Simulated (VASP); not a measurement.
# Ti: surface energy and work function by face, part 4 of 5

Which face of Ti is cheapest, and which holds its electrons hardest?

VASP 6.6.1; PBE; plane waves and PAW (Ti).

So far. Step 4 (Relaxing the slab, 8 atoms, face Ti(0001)): The run ended after 7 ionic steps, 0.120 eV below its first step, once the forces on the free atoms met EDIFFG = -0.03. Step 5 (Vacuum level and density of states, 8 atoms, face …): The vacuum level lies 4.38 eV above the Fermi level at the upper face; both faces agree, as the slab has next to no dipole.

**6. Surface relaxation, 12 atoms, face Ti(10-10)**

System of this step: Ti(10-10). The cell holds 12 atoms: 12 Ti. Cell: a = 2.925 Å, b = 4.625 Å, c = 28.509 Å, α = 90.0°, β = 90.0°, γ = 90.0°. It derives from Ti. 12 layers of hcp Ti, cut at this functional's lattice. Vacuum lies along c.

INCAR

```
SYSTEM = Ti
PREC = Normal
ENCUT = 320
EDIFF = 1E-05
NELM = 120
ISMEAR = 1
SIGMA = 0.15
LREAL = .FALSE.
ALGO = Fast
GGA = PE
NBANDS = 36
LASPH = .TRUE.
LORBIT = 11
LWAVE = .FALSE.
LCHARG = .FALSE.
KPAR = 4
IBRION = 2
NSW = 40
ISIF = 2
EDIFFG = -0.03
POTIM = 0.4
MAXMIX = 40
```

POSCAR

```
Ti
1.0
    2.9247316052      0.0000000000      0.0000000000
    0.0000000000      4.6245123023      0.0000000000
    0.0000000000      0.0000000000     28.5087566366
Ti
12
Direct
    0.0000000000      0.0000000000      0.2630770600
    0.5000000000      0.0000000000      0.3519231700
    0.5000000000      0.5000000000      0.2926924300
    0.0000000000      0.0000000000      0.4407692700
    0.0000000000      0.5000000000      0.3815385300
    0.5000000000      0.0000000000      0.5296153700
    0.5000000000      0.5000000000      0.4703846300
    0.0000000000      0.0000000000      0.6184614700
    0.0000000000      0.5000000000      0.5592307300
    0.5000000000      0.0000000000      0.7073075700
    0.5000000000      0.5000000000      0.6480768300
    0.0000000000      0.5000000000      0.7369229400
```

KPOINTS

```
Automatic mesh
0
Gamma
10 7 1
0 0 0
```

Potentials, in the order of the species: Ti (PBE family, release 64).

Started as:

```
mpirun -np 4 vasp_std
```

The log of the run:

```text
[banner, memory and clock lines left out]
running    4 mpi-ranks, on    1 nodes
 distrk:  each k-point on    1 cores,    4 groups
 distr:  one band on    1 cores,    1 groups

 POSCAR found type information on POSCAR Ti
 POSCAR found :  1 types and      12 ions
 LDA part: xc-table for (Slater+PW92), standard interpolation
 POSCAR, INCAR and KPOINTS ok, starting setup
 FFT: planning ... GRIDC
 FFT: planning ... GRID_SOFT
 FFT: planning ... GRID
 WAVECAR not read
 entering main loop
       N       E                     dE             d eps       ncg     rms          rms(c)
DAV:   1     0.174808391517E+03    0.17481E+03   -0.11571E+04  1728   0.731E+02
DAV:   2    -0.765522722257E+02   -0.25136E+03   -0.23624E+03  1832   0.197E+02
DAV:   3    -0.104062443676E+03   -0.27510E+02   -0.25668E+02  2592   0.613E+01
DAV:   4    -0.105792922641E+03   -0.17305E+01   -0.16532E+01  2800   0.168E+01
DAV:   5    -0.105859150587E+03   -0.66228E-01   -0.65192E-01  2732   0.296E+00    0.374E+01
RMM:   6    -0.129768464190E+03   -0.23909E+02   -0.12073E+02  2733   0.700E+01    0.233E+01
RMM:   7    -0.132061376490E+03   -0.22929E+01   -0.15553E+02  2150   0.593E+01    0.276E+01
RMM:   8    -0.898185589535E+02    0.42243E+02   -0.37738E+01  1743   0.351E+01    0.105E+01
RMM:   9    -0.909423060609E+02   -0.11237E+01   -0.23457E+01  2039   0.155E+01    0.850E+00
RMM:  10    -0.933523528434E+02   -0.24100E+01   -0.31032E+01  2329   0.201E+01    0.936E+00
RMM:  11    -0.925015548733E+02    0.85080E+00   -0.84732E+00  2368   0.649E+00    0.950E+00
RMM:  12    -0.917510262708E+02    0.75053E+00   -0.27241E+00  2209   0.322E+00    0.909E+00
RMM:  13    -0.913205343218E+02    0.43049E+00   -0.13797E+00  2297   0.172E+00    0.844E+00
RMM:  14    -0.905805094094E+02    0.74002E+00   -0.99585E-01  2217   0.214E+00    0.709E+00
RMM:  15    -0.898291591215E+02    0.75135E+00   -0.41812E+00  2551   0.514E+00    0.310E+00
RMM:  16    -0.902164455674E+02   -0.38729E+00   -0.32159E+00  2594   0.490E+00    0.409E+00
RMM:  17    -0.899502325401E+02    0.26621E+00   -0.20533E-01  2054   0.157E+00    0.321E+00
RMM:  18    -0.899936710978E+02   -0.43439E-01   -0.98097E-02  2405   0.814E-01    0.337E+00
RMM:  19    -0.896889342682E+02    0.30474E+00   -0.59009E-01  2560   0.180E+00    0.146E+00
RMM:  20    -0.896783048393E+02    0.10629E-01   -0.20057E-01  2442   0.111E+00    0.629E-01
RMM:  21    -0.896904133827E+02   -0.12109E-01   -0.11142E-01  2300   0.849E-01    0.524E-01
RMM:  22    -0.896868162001E+02    0.35972E-02   -0.15987E-02  1979   0.434E-01    0.332E-01
RMM:  23    -0.896859890046E+02    0.82720E-03   -0.17489E-02  2165   0.339E-01    0.116E-01
RMM:  24    -0.896855787718E+02    0.41023E-03   -0.30478E-03  2061   0.171E-01    0.867E-02
RMM:  25    -0.896855829337E+02   -0.41619E-05   -0.20038E-03  2086   0.115E-01    0.810E-02
RMM:  26    -0.896863768008E+02   -0.79387E-03   -0.35465E-03  2216   0.163E-01    0.189E-01
RMM:  27    -0.896853919774E+02    0.98482E-03   -0.80607E-04  1962   0.116E-01    0.482E-02
RMM:  28    -0.896854628953E+02   -0.70918E-04   -0.85355E-04  2197   0.627E-02    0.457E-02
RMM:  29    -0.896855129992E+02   -0.50104E-04   -0.14370E-04  1937   0.315E-02    0.459E-02
RMM:  30    -0.896855181126E+02   -0.51134E-05   -0.72064E-05  1738   0.326E-02
   1 F= -.89685518E+02 E0= -.89686357E+02  d E =-.896855E+02
 curvature:   0.00 expect dE= 0.000E+00 dE for cont linesearch  0.000E+00
 trial: gam= 0.00000 g(F)=  0.168E-01 g(S)=  0.000E+00 ort = 0.000E+00 (trialstep = 0.100E+01)
 search vector abs. value=  0.168E-01
 bond charge predicted
       N       E                     dE             d eps       ncg     rms          rms(c)
DAV:   1    -0.897033424528E+02   -0.17829E-01   -0.50522E-01  2264   0.264E+00    0.258E-01
RMM:   2    -0.897027087050E+02    0.63375E-03   -0.79272E-03  1786   0.439E-01    0.204E-01
RMM:   3    -0.897128258227E+02   -0.10117E-01   -0.29833E-02  2169   0.504E-01    0.672E-01
RMM:   4    -0.897026062827E+02    0.10220E-01   -0.75031E-03  1840   0.381E-01    0.223E-01
RMM:   5    -0.897029716112E+02   -0.36533E-03   -0.12054E-02  1999   0.245E-01    0.152E-01
RMM:   6    -0.897026062315E+02    0.36538E-03   -0.11649E-03  1849   0.157E-01    0.544E-02
RMM:   7    -0.897026827244E+02   -0.76493E-04   -0.59178E-04  2162   0.770E-02    0.489E-02
RMM:   8    -0.897027189395E+02   -0.36215E-04   -0.21475E-04  1900   0.524E-02    0.417E-02
RMM:   9    -0.897027385404E+02   -0.19601E-04   -0.59276E-05  1577   0.199E-02    0.423E-02
RMM:  10    -0.897027103030E+02    0.28237E-04   -0.67428E-05  1678   0.272E-02    0.829E-03
RMM:  11    -0.897027168812E+02   -0.65782E-05   -0.26203E-05  1301   0.145E-02
   2 F= -.89702717E+02 E0= -.89703584E+02  d E =-.171988E-01
[... from here on, the cycles between the ionic steps are left out ...]
   3 F= -.89728067E+02 E0= -.89728293E+02  d E =-.425489E-01
   4 F= -.89729633E+02 E0= -.89729549E+02  d E =-.441149E-01
   5 F= -.89732779E+02 E0= -.89732407E+02  d E =-.314606E-02
   6 F= -.89733873E+02 E0= -.89733315E+02  d E =-.424027E-02
   7 F= -.89733991E+02 E0= -.89733050E+02  d E =-.435789E-02
   8 F= -.89734285E+02 E0= -.89733540E+02  d E =-.465217E-02
   9 F= -.89735080E+02 E0= -.89734335E+02  d E =-.794823E-03
  10 F= -.89735952E+02 E0= -.89735191E+02  d E =-.166727E-02
  11 F= -.89736531E+02 E0= -.89735776E+02  d E =-.578246E-03
 trial-energy change:   -0.000578  1 .order   -0.000576   -0.000683   -0.000470
 step:   5.5749(harm=  5.5749)  dis= 0.01373  next Energy=   -89.737047 (dE=-0.109E-02)
 bond charge predicted
       N       E                     dE             d eps       ncg     rms          rms(c)
DAV:   1    -0.897386729515E+02   -0.21376E-02   -0.40071E-01  1728   0.239E+00    0.231E-01
RMM:   2    -0.897370798142E+02    0.15931E-02   -0.24937E-03  1763   0.303E-01    0.468E-02
RMM:   3    -0.897371597842E+02   -0.79970E-04   -0.89881E-04  2210   0.785E-02    0.551E-02
RMM:   4    -0.897371697582E+02   -0.99739E-05   -0.11614E-04  1934   0.322E-02    0.556E-02
RMM:   5    -0.897371595221E+02    0.10236E-04   -0.22116E-05  1231   0.158E-02    0.485E-02
RMM:   6    -0.897371504013E+02    0.91208E-05   -0.15759E-05  1129   0.138E-02
  12 F= -.89737150E+02 E0= -.89736392E+02  d E =-.119796E-02
 curvature:  -6.66 expect dE=-0.905E-03 dE for cont linesearch -0.813E-08
 trial: gam= 0.18612 g(F)=  0.136E-03 g(S)=  0.000E+00 ort =-0.107E-05 (trialstep = 0.251E+01)
 search vector abs. value=  0.168E-03
 reached required accuracy - stopping structural energy minimisation
```

Run time: 2 min. Hardware: 4 MPI ranks of Intel Xeon 6975P-C (Granite Rapids), shared host; peak memory 1.1 GiB; 8 min of CPU time.

OUTCAR, selected parts (step 6):

```text
   k-points           NKPTS =     24   k-points in BZ     NKDIM =     24   number of bands    NBANDS=     36

   ENCUT  =  320.0 eV  23.52 Ry    4.85 a.u.   4.27  6.75 41.58*2*pi/ulx,y,z

   NELECT =      48.0000    total number of electrons

 E-fermi :  -0.0483

 k-point     1 :       0.0000    0.0000    0.0000
  band No.  band energies     occupation
    ...
     17      -0.5587      2.00002
     18      -0.5135      2.00010
     19      -0.4973      2.00019
     20      -0.3598      2.01237
     21      -0.0959      1.50879
     22       0.0658      0.04153
     23       0.2496     -0.01673
     24       0.3379     -0.00165
     25       0.4398     -0.00004
     26       0.5060     -0.00000
    ...

  Total       -3.1146442     -2.4004510     -0.2849544      0.0000000      0.0000000      0.0000000
  in kB      -12.9416246     -9.9740878     -1.1840110      0.0000000      0.0000000      0.0000000
  external PRESSURE =      -8.0332411 kB  Pullay stress =       0.0000000 kB

 POSITION                                       TOTAL-FORCE (eV/Angst)
 -----------------------------------------------------------------------------------
      0.00000      0.00000      7.58941         0.000000      0.000000      0.017866
      1.46237      0.00000      9.99670         0.000000      0.000000      0.005703
      1.46237      2.31226      8.40823         0.000000      0.000000     -0.019714
      0.00000      0.00000     12.54490         0.000000      0.000000      0.025967
      0.00000      2.31226     10.89005         0.000000      0.000000     -0.002582
      1.46237      0.00000     15.09291         0.000000      0.000000      0.018408
      1.46237      2.31226     13.41584         0.000000      0.000000     -0.018408
      0.00000      0.00000     17.61871         0.000000      0.000000      0.002582
      0.00000      2.31226     15.96386         0.000000      0.000000     -0.025967
      1.46237      0.00000     20.10052         0.000000      0.000000      0.019714
      1.46237      2.31226     18.51206         0.000000      0.000000     -0.005703
      0.00000      2.31226     20.91934         0.000000      0.000000     -0.017866
 -----------------------------------------------------------------------------------
    total drift:                                0.000000      0.000000      0.000000

  FREE ENERGIE OF THE ION-ELECTRON SYSTEM (eV)
  ---------------------------------------------------
  free  energy   TOTEN  =       -89.7371504013 eV

  energy  without entropy=      -89.7348743439  energy(sigma->0) =      -89.73639172

[... 1 part as in an earlier step ...]

[... 15 further parts left out ...]
```

CONTCAR:

```
Ti
   1.00000000000000
     2.9247316051999999    0.0000000000000000    0.0000000000000000
     0.0000000000000000    4.6245123023000003    0.0000000000000000
     0.0000000000000000    0.0000000000000000   28.5087566366000011
  Ti
    12
Direct
     0.0000000000000000    0.0000000000000000    0.2662133941689441
     0.5000000000000000    0.0000000000000000    0.3506535604252315
     0.5000000000000000    0.5000000000000000    0.2949351185099984
     0.0000000000000000    0.0000000000000000    0.4400366519272063
     0.0000000000000000    0.5000000000000000    0.3819894942831559
     0.5000000000000000    0.0000000000000000    0.5294132696850609
     0.5000000000000000    0.5000000000000000    0.4705867303149391
     0.0000000000000000    0.0000000000000000    0.6180105057168442
     0.0000000000000000    0.5000000000000000    0.5599633480727937
     0.5000000000000000    0.0000000000000000    0.7050648814900019
     0.5000000000000000    0.5000000000000000    0.6493464395747683
     0.0000000000000000    0.5000000000000000    0.7337866058310558
```

The run keeps the 8 symmetry operations of its start, so it cannot find a distortion of lower symmetry.

Relaxation path:

```csv
step,energy less that of the first step (eV),largest force (eV/Å)
1,0.0000,0.3475
2,-0.0172,0.2788
3,-0.0425,0.1224
4,-0.0441,0.1327
5,-0.0473,0.0798
6,-0.0484,0.0478
7,-0.0485,0.0952
8,-0.0488,0.0642
9,-0.0496,0.0416
10,-0.0504,0.0505
11,-0.0510,0.0435
12,-0.0516,0.0260
```

The atoms that moved most (Å):

```csv
atom,dx,dy,dz,length
Ti1,0.000,0.000,0.089,0.089
Ti12,0.000,0.000,-0.089,0.089
Ti3,0.000,0.000,0.064,0.064
Ti10,0.000,0.000,-0.064,0.064
Ti2,0.000,0.000,-0.036,0.036
Ti11,0.000,0.000,0.036,0.036
Ti4,0.000,0.000,-0.021,0.021
Ti9,0.000,0.000,0.021,0.021
```

Final coordinates:

```cif
data_structure
_symmetry_space_group_name_H-M 'P 1'
_symmetry_Int_Tables_number 1
_cell_length_a 2.9247
_cell_length_b 4.6245
_cell_length_c 28.5088
_cell_angle_alpha 90.000
_cell_angle_beta 90.000
_cell_angle_gamma 90.000
_cell_volume 385.59
loop_
_atom_site_label
_atom_site_type_symbol
_atom_site_fract_x
_atom_site_fract_y
_atom_site_fract_z
_atom_site_occupancy
Ti1 Ti 0.00000 0.00000 0.26621 1
Ti2 Ti 0.50000 0.00000 0.35065 1
Ti3 Ti 0.50000 0.50000 0.29494 1
Ti4 Ti 0.00000 0.00000 0.44004 1
Ti5 Ti 0.00000 0.50000 0.38199 1
Ti6 Ti 0.50000 0.00000 0.52941 1
Ti7 Ti 0.50000 0.50000 0.47059 1
Ti8 Ti 0.00000 0.00000 0.61801 1
Ti9 Ti 0.00000 0.50000 0.55996 1
Ti10 Ti 0.50000 0.00000 0.70506 1
Ti11 Ti 0.50000 0.50000 0.64935 1
Ti12 Ti 0.00000 0.50000 0.73379 1
```

Numbers from this step:

```yaml
electronic_cycles: 97
electrons: 48
free_energy_toten: -89.7372 eV
energy_at_zero_smearing: -89.7364 eV
fermi_energy: -0.0483 eV
```

The run ended after 12 ionic steps, 0.052 eV below its first step, once the forces on the free atoms met EDIFFG = -0.03.

(Part 4 of 5 ends here.)

[Lines on the potential files, build, host, timing and source positions are cut from VASP's logs without a mark.]

[Logs are printed without paths, hosts, clocks, repeated set-up lines and the standing remarks that a program may print on its own settings, such as how far it seeks lower states.]

[Hosts, paths, dates, database ids (printed as entryN), source tags and the programs' standing remarks are cut or masked in the printed files.]

[Runs that stopped without an error message from VASP are left out.]

[In band tables of VASP the shares of atoms and orbitals are scaled to a sum of 1 inside the atoms' spheres.]
